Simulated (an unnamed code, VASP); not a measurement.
# Cross-check of HfTe2 between VASP and the unnamed code, part 2 of 2

One calculation is typed for both programs; each brings its own data sets. How far apart do they land? The cell is taken from a series of runs on this material, whose earlier steps may have relaxed, scaled, displaced or heated it; both programs get it as it stands.

VASP 6.6.1 and the unnamed code.

So far: The starting structure; VASP: zone-centre phonons, PBEsol.

## Step 3: unnamed code: zone-centre phonons, PBEsol

Level of this step: the unnamed code beside VASP: Kohn-Sham DFT, plane waves, PBEsol (unnamed code).

The unnamed code runs on its PAW soft_1 files.

The same cell, functional, mesh and smearing now go to the unnamed code, which takes its cutoff from its data sets.

input.yaml reads:

```yaml
crystal:
  lattice:
    - [3.8802843735, 0.0, 0.0]
    - [-1.9401421868, 3.3604248414, 0.0]
    - [0.0, 0.0, 30.424]
  atoms:
    - { symbol: Hf, position: [0.0, 0.0, 0.328687878] }
    - { symbol: Te, position: [0.3333333333, 0.6666666667, 0.3872389962] }
    - { symbol: Te, position: [0.6666666667, 0.3333333333, 0.2701367598] }
  periodic: [true, true, false]
kpoints:
  mp_grid: { grid: [12, 12, 1] }
hamiltonian:
  xc: pbesol
  pseudopotentials: { kind: paw, paw: { folder: soft_1 }, xc_functional: pbe }
scf:
  occupations: { method: methfessel_paxton, width: 0.2 }
output:
  eigenvalues: true
phonons:
  method: dfpt
```

Started as:

```
> dft run input.yaml --threads 4 --pin off --max-ram 16384MiB --backend cpu --events-out ev --progress --plain --runs-dir out
```

Numbers of over 12 decimals in the logs are rounded to 6 here.

Output:

```text
Warning: crystal.symmetry: narrowed to the stabiliser of the run's FFT grids — unitary ops 12 → 6. A phonons.method: dfpt run fills in the rows of the dynamical matrix that it does not solve by its symmetry operations, which is exact only for operations that map its FFT grids onto themselves: filled in by any other, the frequencies could depend on the order in which like atoms are typed, or, by more than the grids' own error, on where the crystal sits among the grids' points. Excluded: 6 operations. The run can therefore solve more perturbations, solve them on more k-points, or both, and cost more. [rest of the remark cut]
Engine: dft, aarch64-unknown-linux-gnu
Pseudopotentials: kind: paw
Pseudopotential: Hf, paw, valence charge 26, recommended cutoff 420 eV (normal), soft_1/Hf.paw
Pseudopotential: Te, paw, valence charge 16, recommended cutoff 420 eV (normal), soft_1/Te.paw
Functional definition: PBEsol
  exchange = pbesol_x
  correlation = pbesol_c
Crystal: 3 atoms, lattice volume = 396.711 Å³
Basis set: ecut = 420 eV, 7853 PW (Γ), exchange–correlation on 54×54×432 points (8 copies of the dense FFT grid, shifted against one another)
Bands: 35, of which v1, the nominal top of the filled ones, is band 29 counted from 1 (28 counted from 0)
Symmetry: 12 space group operations
k-points: 43 of 144 (irreducible under 2 space group operations, time reversal used)
Non-local potential: Hf, projectors of the file, l = 0: 3, l = 1: 2, l = 2: 2, l = 3: 3
Non-local potential: Te, projectors of the file, l = 0: 2, l = 1: 2, l = 2: 2, l = 3: 1
PAW form: soft (Blöchl's): semilocal exchange-correlation on the pseudo side does not see the compensation charge
PAW frozen core: Hf, regenerated for the run's functional, and the local potential with it (the file was generated under x = pbe(κ = 0.804, μ = 0.219515), c = pbe(β = 0.066725))
PAW frozen core: Te, regenerated for the run's functional, and the local potential with it (the file was generated under x = pbe(κ = 0.804, μ = 0.219515), c = pbe(β = 0.066725))
PAW one-centre angular grid: Hf, 590 points (default); XC on 64 Gauss nodes
PAW one-centre angular grid: Te, 590 points (default); XC on 64 Gauss nodes
Initial density: superposition of atomic densities (neutral atoms: chi_scale 0, normalization atom)
Initial wavefunctions: pseudopotential atomic-orbital guess
Functional: x = pbesol(κ = 0.804, μ = 0.123457), c = pbesol(β = 0.046)
iter 1 solved again at ethr=1.72e-3 eV; its pass at ethr=3.10e-3 eV (dr2=9.98e-1 eV) is discarded
SCF iter   1: F=—  HF=-29404.597740 eV  |F-HF|=—  |Δ(HF+E_count)|=         —  Δρ=1.32e-2  dr2=1.01e0  ethr=1.72e-3  ⟨swp⟩=1.4  Hψ=11170  notcnv=0
preconditioner: auto → LDOS  [metal: Δε(μ)=0.040 eV  Ē_g=11.167 eV  σ=0.200 eV  W_gap=0.17  n_scr=60 (ndim 8)  ℏωp=10.2 eV  f_vac=0.749  D(μ)=0.94/eV (n_scr^D=6)  β→1.0]
SCF iter   2: F=—  HF=-29404.545894 eV  |F-HF|=—  |Δ(HF+E_count)|=   5.18e-2  S|Δr|=    0.00e0  Δρ=8.51e-3  dr2=8.49e-1  ethr=1.72e-3  ⟨swp⟩=4.2  Hψ=4332  notcnv=0  defer=19
SCF iter   3: F=—  HF=-29404.349493 eV  |F-HF|=—  |Δ(HF+E_count)|=   1.96e-1  S|Δr|=    0.00e0  Δρ=3.02e-3  dr2=1.48e-1  ethr=1.46e-3  ⟨swp⟩=3.7  Hψ=3726  notcnv=0  defer=36
SCF iter   4: F=—  HF=-29404.317499 eV  |F-HF|=—  |Δ(HF+E_count)|=   3.20e-2  S|Δr|=    0.00e0  Δρ=1.13e-3  dr2=6.19e-3  ethr=2.55e-4  ⟨swp⟩=2.8  Hψ=2598  notcnv=0  defer=36
SCF iter   5: F=—  HF=-29404.317092 eV  |F-HF|=—  |Δ(HF+E_count)|=   4.07e-4  S|Δr|=    0.00e0  Δρ=2.81e-4  dr2=1.89e-4  ethr=1.07e-5  ⟨swp⟩=3.0  Hψ=3152  notcnv=0  defer=36
SCF iter   6: F=—  HF=-29404.317135 eV  |F-HF|=—  |Δ(HF+E_count)|=   4.27e-5  S|Δr|=    0.00e0  Δρ=7.54e-5  dr2=2.23e-5  ethr=3.25e-7  ⟨swp⟩=3.3  Hψ=3437  notcnv=0  defer=36
SCF iter   7: F=—  HF=-29404.317139 eV  |F-HF|=—  |Δ(HF+E_count)|=   4.03e-6  S|Δr|=    0.00e0  Δρ=3.36e-5  dr2=2.95e-6  ethr=3.85e-8  ⟨swp⟩=2.9  Hψ=3235  notcnv=0  defer=36
SCF iter   8: F=—  HF=-29404.317225 eV  |F-HF|=—  |Δ(HF+E_count)|=   8.66e-5  S|Δr|=    0.00e0  Δρ=8.37e-6  dr2=1.24e-7  ethr=5.09e-9  ⟨swp⟩=3.3  Hψ=3301  notcnv=0  defer=35
SCF iter   9: F=—  HF=-29404.317226 eV  |F-HF|=—  |Δ(HF+E_count)|=   6.86e-7  S|Δr|=    0.00e0  Δρ=1.19e-6  dr2=3.92e-9  ethr=2.14e-10  ⟨swp⟩=2.3  Hψ=2874  notcnv=0  defer=36
SCF iter  10: F=—  HF=-29404.317226 eV  |F-HF|=—  |Δ(HF+E_count)|=   5.05e-8  S|Δr|=    0.00e0  Δρ=2.22e-7  dr2=1.97e-10  ethr=6.75e-12  ⟨swp⟩=3.8  Hψ=3659  notcnv=0  defer=36
SCF iter  11: F=-29404.317226 eV  HF=-29404.317226 eV  |F-HF|=6.40e-10  |Δ(HF+E_count)|=   3.09e-9  S|Δr|=    0.00e0  Δρ=3.96e-8  dr2=4.01e-12  ethr=1.00e-12  ⟨swp⟩=21.1  Hψ=14203  notcnv=0
SCF 1 converged in 11 iterations: F = -29404.317226 eV  dr2 = 4.01e-12
  greatest PAW one-centre occupation: 0.998 electrons in one spin orbital (limit 2), on the Hf atom at site 0 (counted from 0), in its partial waves of l = 3
DFPT response loops at Γ: preconditioner auto → none (partly filled bands, converged f_vac=0.756); β = 0.50; Broyden in place of MSR1
SCF converged after 11 iterations
Stability not checked: this state was not tested for a lower state beside it, because cold or Methfessel-Paxton smearing, or corrected tetrahedra, fill the levels in a way that the test cannot read (fill_not_monotonic; see scf.lower_state_search)
Free energy (F): -29404.317226 eV
Harris-Foulkes:  -29404.317226 eV  (|F-HF|=6.40e-10)
Internal energy: -29404.316014 eV  (E = F + TS)
E sigma→0 (E₀):  -29404.316923 eV
Entropy (-TS):   -0.001213 eV (-0.404 meV/atom)
Fermi energy:    -4.760967 eV
--- Per-component energies (eV) ---
  E_band       = -1567.690626
  E_kinetic    = 752.138356
  E_local      = -150092.418700  (includes V_loc(G=0)·N_el)
  E_nonlocal   = 204.782091
  E_hartree    = 74441.299922
  E_xc         = -506.355062
  E_vxc        = -456.827246  (∫ρ·V_xc dr)
  E_paw        = -16765.701042  (= ΣΔE_a)
  E_vpaw       = -857.965249  (= ΣTr[D̂ρ^β])
  E_aug_tail   = 0.000273  (compensation charges beyond the density's cutoff)
  E_ewald      = 62559.937470
  E_core_change = 2.000679  (= ΣΔE_core)
  E_smearing   = -0.001213  (= −TS)
  E_closure    = -0.000000  (closes the sum)
  Σ components = -29404.317226   (vs F -29404.317226, Δ=0.00e0)
--- Band table (eV; the first three rows and the last of 43) ---
  k-point 0: bands = [... 25 lower, -6.7000, -6.2968, -4.2022, -4.2022, -3.8184, -3.7608, -3.7608, -0.8105, ... 2 higher]
  k-point 1: bands = [... 25 lower, -6.6768, -6.0125, -5.0804, -4.6416, -3.8574, -3.3275, -3.3265, -0.9699 (-0.9699°), ... 2 higher]
  k-point 2: bands = [... 25 lower, -6.6341, -6.3379, -5.8052, -5.1533, -4.0691, -2.9715, -2.8458, -1.4307 (-1.4307°), ... 2 higher]
  k-point 42: bands = [... 25 lower, -7.6387, -7.3505, -7.2350, -6.5706, -3.2698, -3.0581, -2.0523, -1.4979, ... 2 higher]
  ° read free of the cell's end (the report's vacuum.weakly_bound_levels)
--- Phonons (Γ-DFPT): 6 representative perturbations + reference, on 43 of 144 k-points (Σ response iterations 27) ---
  ASR residual: 9.548e-5 → 0.000e0 eV/Å²; symmetrization residual: 1.482e-4 eV/Å²
  The last average, over the group as it would stand without the narrowing to the FFT grids, took up to 1.851e-5 eV/Å² of the zone centre's force constants
  ASR residual per site (eV/Å²): 5.46e-6 2.52e-5 9.55e-5
  Γ frequencies (cm⁻¹): 0.00 0.00 0.00 101.05 101.05 102.24 102.24 142.60 182.10
  non-analytic LO–TO correction: not included (Born effective charges unavailable; polar crystals: no LO–TO splitting at Γ)
```

It took 2.3 min on 4 threads of Arm Neoverse V1, shared host; peak memory 2.1 GiB.

The column dr2 measures how far the density is from self-consistency, as an energy; F and HF (Harris–Foulkes) agree once it is small.

## Step 4: Comparison

Known differences besides the potentials themselves: the unnamed code cuts the interaction across the vacuum, VASP repeats the sheet with a dipole correction (LDIPOL); the data sets hold 58 valence electrons in the unnamed code (on its PAW soft_1 files) and 22 in VASP; the cutoff is 420 eV in the unnamed code and 500 eV in VASP; the unnamed code makes its cores anew for this functional, VASP keeps those of its PBE data sets. Total energies have different zeros and are not compared.

Compared:

```tsv
quantity	unnamed code	VASP	difference
frequency 1 of the sorted lists (cm⁻¹)	0.0	-18.2	+18.2
```

That frequency is where the two lists differ most. Here are all the zone-centre modes by rising frequency (cm⁻¹; imaginary ones negative). Three are rigid translations and should lie at zero:

```tsv
program	modes
unnamed code	0.0, 0.0, 0.0, 101.0, 101.0, 102.2, 102.2, 142.6, 182.1
VASP	-18.2, 0.0, 0.0, 101.0, 101.0, 101.6, 101.6, 142.7, 184.5
```

Not compared: the zone-centre modes one by one (VASP has an acoustic mode far from zero). Where the cell holds vacuum, a pressure given here is an average over it and none of the material.

## Step 5: What came out

```yaml
difference_in_frequency_1_of_the_sorted_lists_zone_centre_phonons_pbesol: 18 cm⁻¹
```

In words: The difference in frequency 1 of the sorted lists is 18 cm⁻¹ (zone-centre phonons, PBEsol). The data sets hold unlike numbers of valence electrons (58 in the unnamed code and 22 in VASP), so part of the differences may come from the potentials. What causes the difference of the zone-centre phonons, PBEsol pair stays open here. Such differences can come from data sets, numerical settings and the points named under the comparisons, not from the functional's error against experiment.

## A fault in the set-up: the dipole correction in a response run

The run discussed here is from an earlier part, so its input isn't shown above.

The input of VASP's phonon run of HfTe2 at PBEsol combines linear response (IBRION = 8) with the dipole correction (LDIPOL). VASP doesn't warn of that, but in this version the combination can spoil the modes that move atoms along the normal. The modes show it: a free slab can be moved in any direction at no cost, so three of them must be zero, yet only two lie within 10 cm⁻¹ of zero.

The rerun leaves the dipole correction out. Changes to INCAR:

```diff
-LDIPOL = .TRUE.
-IDIPOL = 3
-DIPOL = 0.5 0.5 0.329
-LVHAR = .TRUE.
-KPAR = 2
+KPAR = 4
```

KPAR shares the k points among the ranks. Before and after:

| run | LDIPOL |
| --- | --- |
| first run | on |
| rerun | off |
| finite displacements | on |

The modes in cm⁻¹, with imaginary ones negative and each column sorted, so that a row need not be the same vibration throughout:

| no. | first run | rerun | finite displacements | unnamed code, unchanged |
| --- | --- | --- | --- | --- |
| 1 | -18.2 | -0.1 | 0.0 | 0.0 |
| 2 | 0.0 | -0.1 | 0.0 | 0.0 |
| 3 | 0.0 | 0.0 | 0.0 | 0.0 |
| 4 | 101.0 | 101.0 | 100.9 | 101.0 |
| 5 | 101.0 | 101.0 | 100.9 | 101.0 |
| 6 | 101.6 | 101.6 | 101.7 | 102.2 |
| 7 | 101.6 | 101.6 | 101.7 | 102.2 |
| 8 | 142.7 | 142.7 | 142.7 | 142.6 |
| 9 | 184.5 | 181.8 | 181.9 | 182.1 |

Finite displacements (IBRION = 6) are an independent check, and do work with the dipole correction. Row by row, the rerun and that check differ by at most 0.2 cm⁻¹. The first run was on 2 MPI ranks of Intel Xeon Platinum 8488C (Sapphire Rapids), shared host. The new runs used another build of VASP 6.6.1, on 4 MPI ranks of AMD EPYC (Zen 3) in a virtual machine, shared host.

Row by row, the first run and the rerun differ most at no. 1 (-18.2 against -0.1 cm⁻¹). Row by row, the rerun and the unnamed code differ by at most 0.6 cm⁻¹. These values supersede the first ones. Other numbers and conclusions above still rest on the first settings, and may be off too.

[Lines on the potential files, build, host, timing and source positions are cut from VASP's logs without a mark.]

[Logs are printed without paths, hosts, clocks, repeated set-up lines and the standing remarks that a program may print on its own settings, such as how far it seeks lower states.]

[Hosts, paths, dates, database ids (printed as entryN), source tags and the programs' standing remarks are cut or masked in the printed files.]

[VASP runs that did not converge can be left out without a line of their own.]
